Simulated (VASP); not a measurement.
# Quasiparticle energies of NaCl in VASP, part 6 of 6

Aim: the quasiparticle gap of NaCl, and what it costs to get it. The cell is of the rock-salt type, one of the forms listed for this formula, which need not be the common one. The start is a cell from a database of measured crystal structures.

VASP 6.6.1, plane waves and PAW; the level of theory is named at each step.

So far, quasiparticle gap on the mesh (eV): step 4 (evGW0, evGW0 on PBE) 8.63; step 5 (QPGW0, QPGW0 on PBE) 8.77. Also gap on the k-mesh (eV): step 3 (empty bands, functional PBE) 5.16; step 6 (orbitals for another starting point, PBE) 5.16; step 7 (another starting point, HSE06) 6.57.

The database entry behind the starting cell differs from later determinations by our own check (an axis about 0.4 % short against later determinations), so it need not match the best structure at ambient conditions.

### Step 9. G0W0

This step: G0W0 on HSE06; plane waves and PAW (Na_sv_GW, Cl_GW) (VASP 6.6.1).

One pass of GW corrects the levels to first order, with G and W from the starting orbitals.

Input file INCAR:

```
SYSTEM = NaCl
PREC = Accurate
ENCUT = 400
ISMEAR = 0
SIGMA = 0.01
LREAL = .FALSE.
LHFCALC = .TRUE.
AEXX = 0.25
GGA = PE
HFSCREEN = 0.2
LASPH = .TRUE.
NBANDS = 288
PRECFOCK = Fast
ALGO = EVGW0
NELMGW = 1
ENCUTGW = 200
NOMEGA = 48
NBANDSGW = 16
LWAVE = .FALSE.
LCHARG = .FALSE.
```

Input file POSCAR:

```
NaCl
1.0
    0.0000000000      2.8100000000      2.8100000000
    2.8100000000      0.0000000000      2.8100000000
    2.8100000000      2.8100000000      0.0000000000
Na Cl
1 1
Direct
    0.0000000000      0.0000000000      0.0000000000
    0.5000000000      0.5000000000      0.5000000000
```

Input file KPOINTS:

```
Automatic mesh
0
Gamma
6 6 6
0 0 0
```

The projector-augmented-wave data sets are Na_sv_GW and Cl_GW (PBE family, release 64).

The WAVECAR or CHGCAR of an earlier step is read.

On the command line:

```console
$ mpirun -np 8 vasp_std
```

The program printed:

```text
[banner, memory and clock lines left out]
running    8 mpi-ranks, on    1 nodes
 distrk:  each k-point on    8 cores,    1 groups
 distr:  one band on    1 cores,    8 groups

 POSCAR found type information on POSCAR NaCl
 POSCAR found :  2 types and       2 ions
 [... a notice as in an earlier step ...]

 [... a notice as in an earlier step ...]

 LDA part: xc-table for (Slater+PW92), standard interpolation
 found WAVECAR, reading the header
 POSCAR, INCAR and KPOINTS ok, starting setup
 FFT: planning ... GRIDC
 FFT: planning ... GRID_SOFT
 FFT: planning ... GRID
 reading WAVECAR
 the WAVECAR file was read successfully
 initial charge from wavefunction
 available memory per node:     69.68 GB, setting MAXMEM to     71357

 The Fermi energy was updated, please check that it is located mid-gap
 values below the HOMO (VB) or above the LUMO (CB) will cause erroneous energies
 E-fermi :   1.4024

 calculate exact exchange contribution
 the WAVEDER file was read successfully
energies w=
    0.000    0.000    1.786    0.000    3.566    0.000    5.332    0.000
    7.080    0.000    8.804    0.000   10.501    0.000   12.168    0.000
   13.806    0.000   15.415    0.000   16.996    0.000   18.550    0.000
   20.082    0.000   21.595    0.000   23.093    0.000   24.580    0.000
   26.062    0.000   27.544    0.000   29.032    0.000   30.531    0.000
   32.050    0.000   33.594    0.000   35.173    0.000   36.795    0.000
   38.469    0.000   40.208    0.000   42.023    0.000   43.930    0.000
   45.945    0.000   48.089    0.000   50.385    0.000   52.863    0.000
   55.557    0.000   58.511    0.000   61.779    0.000   65.428    0.000
   69.545    0.000   74.246    0.000   79.680    0.000   86.053    0.000
   93.649    0.000  102.877    0.000  114.340    0.000  128.972    0.000
  148.298    0.000  174.984    0.000  214.156    0.000  277.079    0.000
 responsefunction array rank=     296
 LDA part: xc-table for (Slater+PW92), standard interpolation

 min. memory requirement per mpi rank    338.4 MB, per node   2706.9 MB

 allocating   6 responsefunctions rank=   296
 shmem allocating  48 responsefunctions rank=   296
 response function shared by NCSHMEM nodes    1
 Doing            6  frequencies on each core in blocks of           48
NQ=   1    0.0000    0.0000    0.0000,
|.........|.........|.........|.........|.........|.........|.........|.........
 performed       1115000 updates of chi_q(r,r)
 total number of BLAS operations        714.48 Gflops
NQ=   2    0.1667    0.0000    0.0000,
|.........|.........|.........|.........|.........|.........|.........|.........
 performed       3078000 updates of chi_q(r,r)
 total number of BLAS operations       2026.10 Gflops
NQ=   3    0.3333    0.0000    0.0000,
|.........|.........|.........|.........|.........|.........|.........|.........
 performed       5041000 updates of chi_q(r,r)
 total number of BLAS operations       3319.63 Gflops
NQ=   4    0.5000    0.0000    0.0000,
|.........|.........|.........|.........|.........|.........|.........|.........
 performed       6543000 updates of chi_q(r,r)
 total number of BLAS operations       4208.74 Gflops
NQ=   5    0.1667    0.1667    0.0000,
|.........|.........|.........|.........|.........|.........|.........|.........
 performed       8294000 updates of chi_q(r,r)
 total number of BLAS operations       5427.82 Gflops
NQ=   6    0.3333    0.1667    0.0000,
|.........|.........|.........|.........|.........|.........|.........|.........
 performed      11031000 updates of chi_q(r,r)
 total number of BLAS operations       7282.10 Gflops
NQ=   7    0.5000    0.1667    0.0000,
|.........|.........|.........|.........|.........|.........|.........|.........
 performed      13768000 updates of chi_q(r,r)
 total number of BLAS operations       8962.25 Gflops
NQ=   8   -0.3333    0.1667    0.0000,
|.........|.........|.........|.........|.........|.........|.........|.........
 performed      16505000 updates of chi_q(r,r)
 total number of BLAS operations      10728.39 Gflops
NQ=   9   -0.1667    0.1667    0.0000,
|.........|.........|.........|.........|.........|.........|.........|.........
 performed      18762000 updates of chi_q(r,r)
 total number of BLAS operations      12300.35 Gflops
NQ=  10    0.3333    0.3333    0.0000,
|.........|.........|.........|.........|.........|.........|.........|.........
 performed      20513000 updates of chi_q(r,r)
 total number of BLAS operations      13478.45 Gflops
NQ=  11    0.5000    0.3333    0.0000,
|.........|.........|.........|.........|.........|.........|.........|.........
 performed      23250000 updates of chi_q(r,r)
 total number of BLAS operations      15195.19 Gflops
NQ=  12   -0.3333    0.3333    0.0000,
|.........|.........|.........|.........|.........|.........|.........|.........
 performed      25507000 updates of chi_q(r,r)
 total number of BLAS operations      16652.11 Gflops
NQ=  13    0.5000    0.5000    0.0000,
|.........|.........|.........|.........|.........|.........|.........|.........
 performed      26898000 updates of chi_q(r,r)
 total number of BLAS operations      17562.74 Gflops
NQ=  14    0.5000    0.3333    0.1667,
|.........|.........|.........|.........|.........|.........|.........|.........
 performed      29653000 updates of chi_q(r,r)
 total number of BLAS operations      19391.21 Gflops
NQ=  15   -0.3333    0.3333    0.1667,
|.........|.........|.........|.........|.........|.........|.........|.........
 performed      32168000 updates of chi_q(r,r)
 total number of BLAS operations      20991.85 Gflops
NQ=  16   -0.3333    0.5000    0.1667,
|.........|.........|.........|.........|.........|.........|.........|.........
 performed      34425000 updates of chi_q(r,r)
 total number of BLAS operations      22428.32 Gflops
 resolving degeneracies of screened two electron integrals

 calculate QP shifts <psi_nk| G(iteration)W_0 |psi_nk>: iteration 1
 entering main loop
```

Elapsed: 4.2 min, on 8 MPI ranks of Intel Xeon Platinum 8259CL at 2.50GHz (Skylake/Cascade Lake), shared host; peak memory 3.9 GiB; 31 min of CPU time.

OUTCAR, selected parts (step 9):

```text
   NELECT =      16.0000    total number of electrons

 E-fermi :   1.4024

 QP shifts <psi_nk| G(iteration)W_0 |psi_nk>: iteration 1
 for sc-GW calculations column KS-energies equals QP-energies in previous step
 and V_xc(KS)=  KS-energies - (<T + V_ion + V_H > + <T+V_H+V_ion>^1  + <V_x>^1)
 k-point   1 :       0.0000    0.0000    0.0000
  band No.  KS-energies  QP-energies   sigma(KS)   V_xc(KS)     V^pw_x(r,r')   Z            occupation Imag(sigma)
    ...
      5     -15.7617     -16.1784     -17.7573     -17.1977     -24.2327       0.7447       2.0000       1.5783
      6      -1.8840      -3.3748     -17.3556     -15.5462     -18.8929       0.8239       2.0000       0.1584
      7      -1.8840      -3.3748     -17.3556     -15.5462     -18.8929       0.8239       2.0000       0.1584
      8      -1.8840      -3.3748     -17.3556     -15.5462     -18.8929       0.8239       2.0000       0.1584
      9       4.6889       5.3782      -6.8464      -7.6361      -3.9275       0.8730       0.0000      -0.1393
     10      10.7137      11.6206      -6.5640      -7.6124      -3.4097       0.8650       0.0000      -0.1721
     11      10.7137      11.6206      -6.5640      -7.6124      -3.4097       0.8650       0.0000      -0.1721
     12      10.7137      11.6206      -6.5640      -7.6124      -3.4097       0.8650       0.0000      -0.1721
    ...

 k-point   2 :       0.1667    0.0000    0.0000
  band No.  KS-energies  QP-energies   sigma(KS)   V_xc(KS)     V^pw_x(r,r')   Z            occupation Imag(sigma)
    ...
      5     -15.6728     -16.0871     -17.8578     -17.3014     -24.3157       0.7445       2.0000       1.5531
      6      -2.5106      -4.0397     -16.6387     -14.7733     -18.2269       0.8197       2.0000       0.1693
      7      -1.9600      -3.4600     -17.2816     -15.4601     -18.8294       0.8235       2.0000       0.1599
      8      -1.9600      -3.4600     -17.2816     -15.4601     -18.8294       0.8235       2.0000       0.1599
      9       5.5188       6.2399      -7.2726      -8.1038      -4.3124       0.8675       0.0000      -0.1446
     10       9.9036      10.7132      -6.4061      -7.3444      -3.2895       0.8628       0.0000      -0.1744
     11      11.0173      11.9441      -6.7304      -7.8054      -3.5333       0.8621       0.0000      -0.1780
     12      11.0173      11.9441      -6.7304      -7.8054      -3.5333       0.8621       0.0000      -0.1780
    ...

[... 8 parts as in an earlier step ...]

[... 8 further parts left out ...]
```

This step gave:

| Quantity | Value |
| --- | --- |
| quasiparticle gap on the mesh | 8.753 eV |
| smallest direct quasiparticle gap on the mesh | 8.753 eV |
| gap of the starting orbitals on the mesh | 6.573 eV |

GW takes the gap from 6.573 to 8.753 eV. That is +636 meV against the one-shot pass on PBE. The value holds for 288 bands, ENCUTGW = 200 eV and this mesh, and isn't shown to be converged in them.

### Step 10. Summary

This step: GW series: evGW0 on PBE, QPGW0 on PBE, G0W0 on HSE06; plane waves and PAW (VASP 6.6.1).

This step runs nothing: it gathers the runs above.

Cost is wall time times ranks on a shared host, with the step that makes the empty bands. GW runs:

| level | bands | ENCUTGW (eV) | NOMEGA | k mesh | starting gap (eV) | quasiparticle gap (eV) | direct gap (eV) | cost (core minutes) |
| --- | --- | --- | --- | --- | --- | --- | --- | --- |
| evGW0 on PBE | 288 | 200 | 48 | 6x6x6 | 5.156 | 8.63 | 8.63 | 135.7 |
| QPGW0 on PBE | 288 | 200 | 48 | 6x6x6 | 5.156 | 8.768 | 8.768 | 454.8 |
| G0W0 on HSE06 | 288 | 200 | 48 | 6x6x6 | 6.573 | 8.753 | 8.753 | 107.2 |

### Step 11. What came out

```yaml
evgw0_on_pbe_288_bands_encutgw_200_ev_nomega_48_mesh_6x6x6: 5.156 → 8.630 eV
qpgw0_on_pbe_288_bands_encutgw_200_ev_nomega_48_mesh_6x6x6: 5.156 → 8.768 eV
g0w0_on_hse06_288_bands_encutgw_200_ev_nomega_48_mesh_6x6x6: 6.573 → 8.753 eV
```

evGW0 gives a quasiparticle gap of 8.630 eV on the mesh, 3.47 eV over the PBE gap on the same mesh. On mesh and path the starting valence top lies at Γ and the conduction bottom at Γ, so the starting gap is direct. Both points lie on the GW mesh. Over the final values of the levels run here the gap spans 8.63 to 8.77 eV. In evGW0 the first pass, which is the one-shot result, gives 8.117 eV and pass 4 gives 8.630 eV; the last pass changed the gap by +11 meV, so more passes would move it further. In QPGW0 the first pass gives 8.108 eV and pass 4 gives 8.768 eV; the last pass changed the gap by +54 meV, so more passes would move it further. One-shot gaps: 8.117 eV from PBE and 8.753 eV from HSE06. The starting gaps span 1.42 eV and the one-shot gaps 0.64 eV. Bands, response cutoff and mesh weren't tested for convergence. Not tabulated here, as repeats of values shown or as unfit to read for their mesh, reference level or band range: eps2 curves (empty bands); eps1 curves and static values (empty bands); gaps (empty bands).

### Correction: the frequency grid was too coarse

The main run discussed here is from an earlier part, so its input isn't shown above.

One setting of the run of evGW0 on PBE for NaCl with 288 bands and a gap of 8.630 eV needs a second look, although the log doesn't warn of it: the frequency grid. With NOMEGA = 48 and the range left to VASP, the grid reaches 270 eV, and near 10 eV its points lie 1.55 eV apart. A coarse grid also brings a wide broadening, because the default CSHIFT goes as OMEGAMAX/NOMEGA, and that shifts the quasiparticle levels.

The cure is more frequencies, with the end of the grid's dense part (OMEGAMAX) set by hand. CSHIFT is fixed as well, or the broadening would change with every grid. After a fresh ground state and empty bands, the GW step runs with these changes:

```diff
-NOMEGA = 48
+NOMEGA = 384
+MAXMEM = 1400
+OMEGAMAX = 30
+CSHIFT = 0.2
```

MAXMEM only caps each rank's memory. Started by `mpirun -np 16 vasp_std`, it gives these band edges in OUTCAR:

```text
 k-point   1 :       0.0000    0.0000    0.0000
  band No. old QP-enery  QP-energies   sigma(KS)   T+V_ion+V_H  V^pw_x(r,r')   Z            occupation Imag(sigma)
    ...
      8      -3.3754      -3.3862     -17.0491      13.6602     -18.8681       0.7996       2.0000       0.0217
      9       5.1835       5.1836      -7.2613      12.4450      -4.1182       0.8616       0.0000      -0.0317
```

The series that tests it:

| run | NOMEGA | OMEGAMAX (eV) | CSHIFT (eV) | spacing near 10 eV (eV) | gap (eV) | wall time |
| --- | --- | --- | --- | --- | --- | --- |
| first run | 48 | default | default | 1.55 | 8.630 | 17 min |
| the same again | 48 | default | default | 1.55 | 8.630 | 21 min |
| test | 192 | 30 | 0.4 | 0.30 | 8.582 | 14 min |
| test | 192 | 30 | 0.2 | 0.30 | 8.569 | 15 min |
| rerun | 384 | 30 | 0.2 | 0.15 | 8.570 | 28 min |

Doubling the grid from 192 to 384 points moves the gap by 1 meV. Halving the broadening from 0.4 to 0.2 eV moves it by 13 meV. So the frequency integration is now good to about 0.02 eV. The first run was on 8 MPI ranks of Intel Xeon Platinum 8259CL at 2.50GHz (Skylake/Cascade Lake), shared host. The new runs used another build of VASP 6.6.1, on 16 MPI ranks of AMD EPYC (Zen 4) in a virtual machine, shared host.

Each of these GW runs was repeated in this way:

| run | first gap (eV) | rerun (eV) | change (eV) | NOMEGA | last doubling (eV) | wall time, on various hosts |
| --- | --- | --- | --- | --- | --- | --- |
| evGW0 on PBE | 8.630 | 8.570 | -0.060 | 48 → 384 | +0.001 | 17 min (8 ranks) → 28 min (16 ranks) |
| QPGW0 on PBE | 8.768 | 8.709 | -0.060 | 48 → 384 | 0.000 | 57 min (8 ranks) → 60 min (8 ranks) |
| G0W0 on HSE06 (step 9) | 8.753 | 8.720 | -0.033 | 48 → 384 | -0.001 | 4.2 min (8 ranks) → 5.8 min (16 ranks) |

The gaps move by -0.060 to -0.033 eV. The reruns' values replace the first ones, but for the doubts below. Anything else that rests on VASP's first quasiparticle levels still carries the first grid's error. The reruns keep the bands, response cutoff and k mesh of the first, so they say nothing about convergence in those.

- QPGW0 on PBE. Iterated levels are sensitive to grid and broadening: over the finer runs of its series the gap ranges from 8.71 to 8.72 eV, so the rerun's is at least that uncertain. The last of its 4 passes still moves the gap by 0.05 eV, so it hasn't reached self-consistency.

[Lines on the potential files, build, host, timing and source positions are cut from VASP's logs without a mark.]

[Logs are printed without paths, hosts, clocks, repeated set-up lines and the standing remarks that a program may print on its own settings, such as how far it seeks lower states.]

[Hosts, paths, dates, database ids (printed as entryN), source tags and the programs' standing remarks are cut or masked in the printed files.]

[Pressures printed for these runs are not shown converged in the cutoff: they can be off by several GPa and have the wrong sign.]

[In band tables of VASP the shares of atoms and orbitals are scaled to a sum of 1 inside the atoms' spheres.]
